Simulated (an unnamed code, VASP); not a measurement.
**Cross-check of GeF2 between VASP and the unnamed code**

One calculation is typed for both programs; each brings its own data sets. How far apart do they land? The cell is taken from a series of runs on this material, whose earlier steps may have relaxed, scaled, displaced or heated it; both programs get it as it stands. Other levels of theory on this material are compared in a session of their own.

Main program and level: unnamed code; plane waves, with VASP 6.6.1 beside it; PBE.

### 1. The structure

The cell holds 3 atoms: 1 Ge and 2 F. Its edges and angles: a = 3.485 Å, b = 3.485 Å, c = 27.600 Å, α = 90.0°, β = 90.0°, γ = 120.0°. Vacuum lies along c.

### 2. VASP: zone-centre phonons, PBE

Second derivatives magnify differences that forces hide, and they need a tight electronic threshold.

Lines of VASP's logs that name or quote its potential files are left out.

File INCAR:

```
SYSTEM = GeF2
PREC = Accurate
ENCUT = 600
EDIFF = 1E-08
NELM = 120
ISMEAR = 0
SIGMA = 0.01
LREAL = .FALSE.
ALGO = Normal
GGA = PE
NBANDS = 20
LORBIT = 11
LWAVE = .FALSE.
LCHARG = .FALSE.
ISIF = 2
LDIPOL = .TRUE.
IDIPOL = 3
DIPOL = 0.5 0.5 0.362
LVHAR = .TRUE.
IBRION = 8
LASPH = .TRUE.
GGA_COMPAT = .FALSE.
EFERMI = MIDGAP
NELMDL = -8
KPAR = 2
```

File POSCAR:

```
GeF2
1.0
    3.4853858622      0.0000000000      0.0000000000
   -1.7426929311      3.0184326986      0.0000000000
    0.0000000000      0.0000000000     27.6000000000
Ge F
1 2
Direct
    0.0000000000      0.0000000000      0.3623188406
    0.3333333333      0.6666666667      0.4004914488
    0.6666666667      0.3333333333      0.3241462324
```

File KPOINTS:

```
Automatic mesh
0
Gamma
9 9 1
0 0 0
```

PAW data sets: Ge_d and F (PBE family, release 64).

The run is started by

```sh
$ mpirun -np 2 vasp_std
```

Numbers of over 12 decimals in the logs are rounded to 6 here.

The program printed:

```text
[banner, memory and clock lines left out]
running    2 mpi-ranks, on    1 nodes
 distrk:  each k-point on    1 cores,    2 groups
 distr:  one band on    1 cores,    1 groups

 POSCAR found type information on POSCAR GeF
 POSCAR found :  2 types and       3 ions
 LDA part: xc-table for (Slater+PW92), standard interpolation
 POSCAR, INCAR and KPOINTS ok, starting setup
 FFT: planning ... GRIDC
 FFT: planning ... GRID_SOFT
 FFT: planning ... GRID
 WAVECAR not read
 entering main loop
       N       E                     dE             d eps       ncg     rms          rms(c)
DAV:   1     0.282558496297E+03    0.28256E+03   -0.13018E+04   520   0.145E+03
DAV:   2     0.329620673398E+02   -0.24960E+03   -0.23541E+03   668   0.329E+02
DAV:   3    -0.142318651788E+02   -0.47194E+02   -0.47009E+02   660   0.156E+02
DAV:   4    -0.153551342299E+02   -0.11233E+01   -0.11206E+01   640   0.312E+01
DAV:   5    -0.153736433794E+02   -0.18509E-01   -0.18508E-01   656   0.394E+00
DAV:   6    -0.153739325093E+02   -0.28913E-03   -0.28913E-03   668   0.429E-01
DAV:   7    -0.153739364043E+02   -0.38950E-05   -0.38950E-05   672   0.462E-02
DAV:   8    -0.153739366190E+02   -0.21466E-06   -0.21450E-06   684   0.945E-03    0.757E+00
DAV:   9    -0.137188820255E+02    0.16551E+01   -0.94406E+00   668   0.322E+01    0.277E+00
DAV:  10    -0.137028250705E+02    0.16057E-01   -0.38400E-01   512   0.438E+00    0.159E+00
DAV:  11    -0.136931229388E+02    0.97021E-02   -0.98220E-02   540   0.332E+00    0.316E-01
DAV:  12    -0.136929219078E+02    0.20103E-03   -0.13817E-02   644   0.130E+00    0.992E-02
DAV:  13    -0.136937698244E+02   -0.84792E-03   -0.12123E-03   512   0.311E-01    0.332E-02
DAV:  14    -0.136938427122E+02   -0.72888E-04   -0.98150E-05   616   0.982E-02    0.970E-03
DAV:  15    -0.136938668966E+02   -0.24184E-04   -0.98627E-06   588   0.348E-02    0.412E-03
DAV:  16    -0.136938858530E+02   -0.18956E-04   -0.29920E-06   624   0.153E-02    0.102E-03
DAV:  17    -0.136939009354E+02   -0.15082E-04   -0.57194E-07   608   0.526E-03    0.480E-04
DAV:  18    -0.136939105733E+02   -0.96379E-05   -0.30641E-07   628   0.292E-03    0.350E-04
DAV:  19    -0.136939189922E+02   -0.84189E-05   -0.33569E-07   564   0.225E-03    0.190E-04
DAV:  20    -0.136939211375E+02   -0.21453E-05   -0.51115E-08   524   0.111E-03    0.132E-04
DAV:  21    -0.136939223612E+02   -0.12237E-05   -0.36738E-08   488   0.921E-04    0.786E-05
DAV:  22    -0.136939224437E+02   -0.82490E-07   -0.51853E-10   496   0.238E-04    0.354E-05
DAV:  23    -0.136939225250E+02   -0.81334E-07   -0.17714E-09   460   0.238E-04    0.245E-05
DAV:  24    -0.136939225336E+02   -0.85925E-08    0.78209E-11   456   0.113E-04
   1 F= -.13693923E+02 E0= -.13693923E+02  d E =0.000000E+00
 Linear response reoptimize wavefunctions to high precision
DAV:   1    -0.136939225520E+02   -0.18402E-07   -0.45485E-11   428   0.100E-04
DAV:   2    -0.136939225522E+02   -0.17462E-09    0.11917E-10   404   0.474E-05
DAV:   3    -0.136939225521E+02    0.43656E-10    0.12552E-10   356   0.271E-05
 Linear response DOF=           4
 Linear response progress:
  Degree of freedom:   1/  4
       N       E                     dE             d eps       ncg     rms          rms(c)
RMM:   1    -0.185774432680E+00   -0.18577E+00    0.24562E+00  1198   0.315E+01
RMM:   2    -0.190149717110E+00   -0.43753E-02   -0.93424E-03  1830   0.792E-01    0.799E-02
RMM:   3    -0.189722278127E+00    0.42744E-03   -0.88749E-04  1915   0.246E-01    0.425E-02
RMM:   4    -0.189180060782E+00    0.54222E-03   -0.19468E-04  1988   0.131E-01    0.774E-03
RMM:   5    -0.189166259742E+00    0.13801E-04   -0.32821E-05  2096   0.518E-02    0.297E-03
RMM:   6    -0.189155205691E+00    0.11054E-04   -0.72794E-06  2093   0.255E-02    0.663E-04
RMM:   7    -0.189157100530E+00   -0.18948E-05   -0.15510E-06  2120   0.130E-02    0.325E-04
RMM:   8    -0.189157798504E+00   -0.69797E-06   -0.48566E-06  2134   0.735E-03    0.258E-04
RMM:   9    -0.189162324354E+00   -0.45258E-05   -0.17314E-06  2162   0.433E-03    0.753E-05
RMM:  10    -0.189162101398E+00    0.22296E-06   -0.24378E-07  2141   0.277E-03    0.930E-05
RMM:  11    -0.189162175293E+00   -0.73894E-07   -0.80032E-07  2188   0.180E-03    0.132E-04
RMM:  12    -0.189162084992E+00    0.90301E-07   -0.14041E-06  2194   0.124E-03    0.172E-04
RMM:  13    -0.189161769476E+00    0.31552E-06   -0.17265E-06  2202   0.884E-04    0.223E-04
RMM:  14    -0.189161192892E+00    0.57658E-06   -0.17020E-06  2200   0.664E-04    0.292E-04
RMM:  15    -0.189160321093E+00    0.87180E-06   -0.13950E-06  2239   0.525E-04    0.384E-04
RMM:  16    -0.189160890005E+00   -0.56891E-06   -0.99656E-07  2199   0.361E-04    0.341E-04
RMM:  17    -0.189162071898E+00   -0.11819E-05   -0.73670E-07  2235   0.304E-04    0.237E-04
RMM:  18    -0.189164183570E+00   -0.21117E-05   -0.60591E-07  2430   0.299E-04    0.473E-05
RMM:  19    -0.189164766087E+00   -0.58252E-06   -0.39868E-07  2365   0.167E-04    0.474E-06
RMM:  20    -0.189164789130E+00   -0.23042E-07   -0.25513E-07  2248   0.103E-04    0.475E-06
RMM:  21    -0.189164740558E+00    0.48572E-07   -0.16619E-07  2251   0.770E-05    0.179E-06
RMM:  22    -0.189164767906E+00   -0.27349E-07   -0.11649E-07  2106   0.595E-05    0.258E-07
RMM:  23    -0.189164783360E+00   -0.15454E-07   -0.90381E-08  2153   0.480E-05    0.437E-07
RMM:  24    -0.189164777275E+00    0.60848E-08   -0.66510E-08  1809   0.392E-05    0.700E-07
 first order change of Fermi-energy  -0.27485E-04
 force on displaced ion       1 direction 1 :   1.655   0.000   0.000
 Linear response progress:
  Degree of freedom:   2/  4
       N       E                     dE             d eps       ncg     rms          rms(c)
RMM:   1    -0.216903608468E+00   -0.21690E+00    0.32206E+00   665   0.346E+01
RMM:   2    -0.214320281576E+00    0.25833E-02   -0.17154E-02   973   0.118E+00    0.371E-01
RMM:   3    -0.205215968988E+00    0.91043E-02   -0.15384E-02   932   0.802E-01    0.298E-01
RMM:   4    -0.203417545365E+00    0.17984E-02   -0.26477E-03   978   0.378E-01    0.103E-01
RMM:   5    -0.202641642308E+00    0.77590E-03   -0.17783E-03   994   0.244E-01    0.434E-02
RMM:   6    -0.202939810131E+00   -0.29817E-03   -0.60234E-04  1028   0.108E-01    0.239E-02
RMM:   7    -0.203282802982E+00   -0.34299E-03   -0.31328E-04  1053   0.822E-02    0.129E-02
RMM:   8    -0.203392763771E+00   -0.10996E-03   -0.53898E-05   987   0.317E-02    0.411E-03
RMM:   9    -0.203464162965E+00   -0.71399E-04   -0.22703E-05  1005   0.167E-02    0.280E-03
RMM:  10    -0.203522803853E+00   -0.58641E-04   -0.12980E-05  1010   0.137E-02    0.104E-03
RMM:  11    -0.203529259192E+00   -0.64553E-05    0.23446E-06  1088   0.570E-03    0.849E-04
RMM:  12    -0.203521641683E+00    0.76175E-05    0.52633E-06  1017   0.365E-03    0.344E-04
RMM:  13    -0.203515244481E+00    0.63972E-05    0.65004E-07  1031   0.173E-03    0.207E-04
RMM:  14    -0.203509087386E+00    0.61571E-05    0.71927E-07  1027   0.937E-04    0.942E-05
RMM:  15    -0.203505643968E+00    0.34434E-05    0.35354E-07   996   0.477E-04    0.509E-05
RMM:  16    -0.203503347622E+00    0.22963E-05   -0.12445E-07  1056   0.280E-04    0.416E-05
RMM:  17    -0.203502025166E+00    0.13225E-05    0.27199E-08  1015   0.188E-04    0.937E-06
RMM:  18    -0.203501866438E+00    0.15873E-06   -0.94193E-08  1039   0.770E-05    0.536E-06
RMM:  19    -0.203501788259E+00    0.78179E-07   -0.49331E-10  1026   0.415E-05    0.152E-06
RMM:  20    -0.203501795389E+00   -0.71296E-08   -0.48159E-09  1032   0.235E-05    0.102E-06
 first order change of Fermi-energy   0.14589E+00
 force on displaced ion       1 direction 3 :   0.000  -0.000   1.103
 Linear response progress:
  Degree of freedom:   3/  4
       N       E                     dE             d eps       ncg     rms          rms(c)
RMM:   1    -0.534128394808E+00   -0.53413E+00    0.68488E-01  3495   0.447E+00
RMM:   2    -0.529002099841E+00    0.51263E-02   -0.96097E-03  2894   0.726E-01    0.904E-02
RMM:   3    -0.530169901526E+00   -0.11678E-02   -0.52829E-04  2896   0.171E-01    0.490E-02
RMM:   4    -0.531470184841E+00   -0.13003E-02   -0.17705E-04  2858   0.987E-02    0.101E-02
RMM:   5    -0.531620973840E+00   -0.15079E-03   -0.17218E-05  3177   0.298E-02    0.375E-03
RMM:   6    -0.531535145183E+00    0.85829E-04   -0.19368E-06  3062   0.104E-02    0.741E-04
RMM:   7    -0.531549764984E+00   -0.14620E-04   -0.23910E-07  3114   0.378E-03    0.250E-04
RMM:   8    -0.531552751111E+00   -0.29861E-05   -0.60393E-08  3270   0.173E-03    0.420E-05
RMM:   9    -0.531552450316E+00    0.30080E-06    0.97332E-08  3228   0.569E-04    0.268E-05
RMM:  10    -0.531552065805E+00    0.38451E-06    0.10979E-07  3302   0.280E-04    0.758E-06
RMM:  11    -0.531552215645E+00   -0.14984E-06    0.18971E-08  3267   0.156E-04    0.347E-06
RMM:  12    -0.531552222453E+00   -0.68083E-08    0.19290E-08  3370   0.100E-04    0.243E-06
 first order change of Fermi-energy   0.38601E-04
 force on displaced ion       2 direction 1 :  -1.129   0.000   0.001
 Linear response progress:
  Degree of freedom:   4/  4
       N       E                     dE             d eps       ncg     rms          rms(c)
RMM:   1    -0.576721104557E+00   -0.57672E+00    0.48049E-01  1027   0.452E+00
RMM:   2    -0.552742672756E+00    0.23978E-01   -0.16038E-02   909   0.102E+00    0.148E-01
RMM:   3    -0.553176375162E+00   -0.43370E-03   -0.20146E-03   904   0.353E-01    0.765E-02
RMM:   4    -0.553432665977E+00   -0.25629E-03   -0.47400E-04   945   0.160E-01    0.318E-02
RMM:   5    -0.553870051932E+00   -0.43739E-03   -0.55287E-05   922   0.562E-02    0.143E-02
RMM:   6    -0.554104662433E+00   -0.23461E-03   -0.19874E-05   888   0.306E-02    0.473E-03
RMM:   7    -0.554118708797E+00   -0.14046E-04   -0.16567E-06   932   0.101E-02    0.224E-03
RMM:   8    -0.554136899332E+00   -0.18191E-04   -0.19068E-06   936   0.668E-03    0.131E-03
RMM:   9    -0.554148483252E+00   -0.11584E-04   -0.10938E-06   954   0.477E-03    0.682E-04
RMM:  10    -0.554165015920E+00   -0.16533E-04   -0.13118E-06   921   0.416E-03    0.313E-04
RMM:  11    -0.554164845574E+00    0.17035E-06   -0.10237E-07   917   0.178E-03    0.216E-04
RMM:  12    -0.554160881910E+00    0.39637E-05   -0.28626E-08   993   0.113E-03    0.108E-04
RMM:  13    -0.554156427741E+00    0.44542E-05    0.34698E-07   939   0.768E-04    0.691E-05
RMM:  14    -0.554152694851E+00    0.37329E-05   -0.64427E-07   934   0.502E-04    0.401E-05
RMM:  15    -0.554151171421E+00    0.15234E-05   -0.26446E-07   937   0.315E-04    0.160E-05
RMM:  16    -0.554150075977E+00    0.10954E-05    0.13559E-08   946   0.205E-04    0.884E-06
RMM:  17    -0.554149630381E+00    0.44560E-06   -0.81543E-08   999   0.145E-04    0.523E-06
RMM:  18    -0.554149475059E+00    0.15532E-06   -0.10702E-08   945   0.106E-04    0.270E-06
RMM:  19    -0.554149526838E+00   -0.51779E-07   -0.58605E-09   962   0.798E-05    0.176E-06
RMM:  20    -0.554149607671E+00   -0.80833E-07    0.30753E-08  1000   0.721E-05    0.803E-07
RMM:  21    -0.554149658941E+00   -0.51270E-07   -0.24546E-08   990   0.642E-05    0.396E-07
RMM:  22    -0.554149697542E+00   -0.38601E-07    0.65097E-08   905   0.611E-05    0.153E-07
RMM:  23    -0.554149706714E+00   -0.91720E-08   -0.76239E-09   803   0.593E-05    0.104E-07
 first order change of Fermi-energy  -0.21551E+01
 force on displaced ion       2 direction 3 :  -0.000   0.000  -7.514
 Linear response finished
```

OUTCAR, selected parts (step 2):

```text
ion  position               nearest neighbor table
   1  0.000  0.000  0.362-   2 2.27   3 2.27   2 2.27   3 2.27   3 2.27   2 2.27
   2  0.333  0.667  0.400-   1 2.27   1 2.27   1 2.27
   3  0.667  0.333  0.324-   1 2.27   1 2.27   1 2.27

  LATTYP: Found a hexagonal cell.
 ALAT       =     3.4853858622
 C/A-ratio  =     7.9187788931

 Subroutine GETGRP returns: Found 12 space group operations
 (whereof  6 operations were pure point group operations)

The static configuration has the point symmetry C_3v.
 The point group associated with its full space group is D_3d.

 Found     12 irreducible k-points:

   k-points           NKPTS =     12   k-points in BZ     NKDIM =     12   number of bands    NBANDS=     20

   dimension x,y,z NGX =    28 NGY =   28 NGZ =  224
   dimension x,y,z NGXF=    56 NGYF=   56 NGZF=  448

   ENCUT  =  600.0 eV  44.10 Ry    6.64 a.u.   6.96  6.96 55.12*2*pi/ulx,y,z

   NELECT =      28.0000    total number of electrons

 k-points in reciprocal lattice and weights: Automatic mesh
   0.00000000  0.00000000  0.00000000       0.012
   0.11111111 -0.00000000  0.00000000       0.074
   0.22222222  0.00000000  0.00000000       0.074
   0.33333333  0.00000000  0.00000000       0.074
   0.44444444  0.00000000  0.00000000       0.074
   0.11111111  0.11111111  0.00000000       0.074
   0.22222222  0.11111111  0.00000000       0.148
   0.33333333  0.11111111  0.00000000       0.148
   0.44444444  0.11111111  0.00000000       0.074
   0.22222222  0.22222222  0.00000000       0.074
   0.33333333  0.22222222  0.00000000       0.148
   0.33333333  0.33333333  0.00000000       0.025

 dipolmoment           0.000000      0.000000     -0.000000 electrons x Angstroem

 average (electrostatic) potential at core
       1 -84.2214       2 -84.1823       3 -84.1823

  Total        0.9888053      0.9888053     -0.0825219      0.0000000      0.0000000      0.0000000
  in kB        5.4560697      5.4560697     -0.4553427      0.0000000      0.0000000      0.0000000
  external PRESSURE =       3.4855989 kB  Pullay stress =       0.0000000 kB

  energy-cutoff  :      600.00
  volume of cell :      290.36
      direct lattice vectors                 reciprocal lattice vectors
     3.485385862  0.000000000  0.000000000     0.286912279  0.165648881  0.000000000
    -1.742692931  3.018432699  0.000000000     0.000000000  0.331297763  0.000000000
     0.000000000  0.000000000 27.600000000     0.000000000  0.000000000  0.036231884

 POSITION                                       TOTAL-FORCE (eV/Angst)
 -----------------------------------------------------------------------------------
      0.00000      0.00000     10.00000         0.000000     -0.000000      0.000000
     -0.00000      2.01229     11.05356         0.000000     -0.000000      0.010361
      1.74269      1.00614      8.94644        -0.000000      0.000000     -0.010361
 -----------------------------------------------------------------------------------
    total drift:                                0.000001      0.000000      0.000021

 Eigenvectors and eigenvalues of the dynamical matrix
 ----------------------------------------------------

   1 f  =   11.724204 THz    73.665349 2PiTHz  391.077366 cm-1    48.487392 meV
             X         Y         Z           dx          dy          dz
      0.000000  0.000000 10.000000     0.000000   -0.000000   -0.288387
     -0.000000  2.012288 11.053564    -0.000000    0.000000    0.677065
      1.742693  1.006144  8.946436     0.000000   -0.000000    0.677065

   2 f  =    8.287751 THz    52.073477 2PiTHz  276.449623 cm-1    34.275369 meV
             X         Y         Z           dx          dy          dz
      0.000000  0.000000 10.000000     0.000000   -0.000000    0.000000
     -0.000000  2.012288 11.053564    -0.000000    0.000000    0.707107
      1.742693  1.006144  8.946436     0.000000   -0.000000   -0.707107

   3 f  =    6.317880 THz    39.696413 2PiTHz  210.741804 cm-1    26.128642 meV
             X         Y         Z           dx          dy          dz
      0.000000  0.000000 10.000000    -0.000000    0.000000    0.000000
     -0.000000  2.012288 11.053564     0.707107    0.000002    0.000000
      1.742693  1.006144  8.946436    -0.707107   -0.000002   -0.000000

   4 f  =    6.317880 THz    39.696413 2PiTHz  210.741804 cm-1    26.128642 meV
             X         Y         Z           dx          dy          dz
      0.000000  0.000000 10.000000    -0.000000   -0.000000    0.000000
     -0.000000  2.012288 11.053564    -0.000002    0.707107   -0.000000
      1.742693  1.006144  8.946436     0.000002   -0.707107    0.000000

   5 f  =    0.020499 THz     0.128801 2PiTHz    0.683782 cm-1     0.084778 meV
             X         Y         Z           dx          dy          dz
      0.000000  0.000000 10.000000    -0.812120   -0.041564   -0.000000
     -0.000000  2.012288 11.053564    -0.411004   -0.021035    0.000000
      1.742693  1.006144  8.946436    -0.411004   -0.021035   -0.000000

   6 f  =    0.020499 THz     0.128801 2PiTHz    0.683782 cm-1     0.084778 meV
             X         Y         Z           dx          dy          dz
      0.000000  0.000000 10.000000    -0.041564    0.812120   -0.000000
     -0.000000  2.012288 11.053564    -0.021035    0.411004   -0.000000
      1.742693  1.006144  8.946436    -0.021035    0.411004   -0.000000

   7 f/i=    4.055530 THz    25.481647 2PiTHz  135.277923 cm-1    16.772317 meV
             X         Y         Z           dx          dy          dz
      0.000000  0.000000 10.000000    -0.000002    0.582008    0.000000
     -0.000000  2.012288 11.053564     0.000002   -0.575007    0.000000
      1.742693  1.006144  8.946436     0.000002   -0.575007    0.000000

   8 f/i=    4.055530 THz    25.481647 2PiTHz  135.277923 cm-1    16.772317 meV
             X         Y         Z           dx          dy          dz
      0.000000  0.000000 10.000000     0.582008    0.000002   -0.000000
     -0.000000  2.012288 11.053564    -0.575007   -0.000002   -0.000000
      1.742693  1.006144  8.946436    -0.575007   -0.000002   -0.000000

   9 f/i=    4.064468 THz    25.537805 2PiTHz  135.576057 cm-1    16.809281 meV
             X         Y         Z           dx          dy          dz
      0.000000  0.000000 10.000000    -0.000000    0.000000   -0.957514
     -0.000000  2.012288 11.053564     0.000000   -0.000000   -0.203921
      1.742693  1.006144  8.946436     0.000000   -0.000000   -0.203921

 ELASTIC MODULI CONTR FROM IONIC RELAXATION (kBar)
 Direction    XX          YY          ZZ          XY          YZ          ZX
 --------------------------------------------------------------------------------
 XX        -170.0889   -156.7048   -142.4814     -0.0000     13.6288      0.0000
 YY        -156.7048   -170.0889   -142.4814     -0.0000    -13.6288      0.0000
 ZZ        -142.4814   -142.4814   -124.2432     -0.0000      0.0000      0.0000
 XY          -0.0000     -0.0000     -0.0000     -6.6920     -0.0000     18.7779
 YZ          13.6288    -13.6288      0.0000     -0.0000    -27.7559      0.0000
 ZX           0.0000      0.0000      0.0000     18.7779      0.0000    -52.6909
 --------------------------------------------------------------------------------

 vacuum level on the upper side and lower side of the slab         1.271         1.271
```

Energies printed during the response cycles are not total energies of the cell.

### Going back: the dipole correction in a response run

The input of VASP's phonon run in step 2 combines linear response (IBRION = 8) with the dipole correction (LDIPOL). VASP doesn't warn of that, but in this version the combination can spoil the modes that move atoms along the normal. The modes show it: a free slab can be moved in any direction at no cost, so three of them must be zero, yet only two lie within 10 cm⁻¹ of zero.

The rerun leaves the dipole correction out. Changes to INCAR:

```diff
-LDIPOL = .TRUE.
-IDIPOL = 3
-DIPOL = 0.5 0.5 0.362
-LVHAR = .TRUE.
-KPAR = 2
+KPAR = 4
```

KPAR shares the k points among the ranks. The runs side by side:

| run | LDIPOL |
| --- | --- |
| first run | on |
| rerun | off |
| finite displacements | on |

The modes in cm⁻¹, with imaginary ones negative and each column sorted, so that a row need not be the same vibration throughout:

| no. | first run | rerun | finite displacements |
| --- | --- | --- | --- |
| 1 | -135.6 | -135.3 | -134.7 |
| 2 | -135.3 | -135.3 | -134.7 |
| 3 | -135.3 | -0.8 | -0.3 |
| 4 | 0.7 | 0.7 | 1.4 |
| 5 | 0.7 | 0.7 | 1.4 |
| 6 | 210.7 | 210.7 | 211.0 |
| 7 | 210.7 | 210.7 | 211.0 |
| 8 | 276.4 | 275.5 | 275.0 |
| 9 | 391.1 | 311.0 | 315.9 |

Finite displacements (IBRION = 6) are an independent check, and do work with the dipole correction. Row by row, the rerun and that check differ by at most 5.0 cm⁻¹. Differences are taken before rounding. The first run was on 2 MPI ranks of Intel Xeon 6975P-C (Granite Rapids), shared host. The new runs used another build of VASP 6.6.1, on 4 MPI ranks of AMD EPYC (Zen 3) in a virtual machine, shared host.

Row by row, the first run and the rerun differ most at no. 3 (-135.3 against -0.8 cm⁻¹) and no. 9 (391.1 against 311.0 cm⁻¹). These values supersede the first ones. Other numbers and conclusions above still rest on the first settings, and may be off too.

[end of part 1 of 2]

[Lines on the potential files, build, host, timing and source positions are cut from VASP's logs without a mark.]

[Logs are printed without paths, hosts, clocks, repeated set-up lines and the standing remarks that a program may print on its own settings, such as how far it seeks lower states.]

[Hosts, paths, dates, database ids (printed as entryN), source tags and the programs' standing remarks are cut or masked in the printed files.]

[VASP runs that did not converge can be left out without a line of their own.]
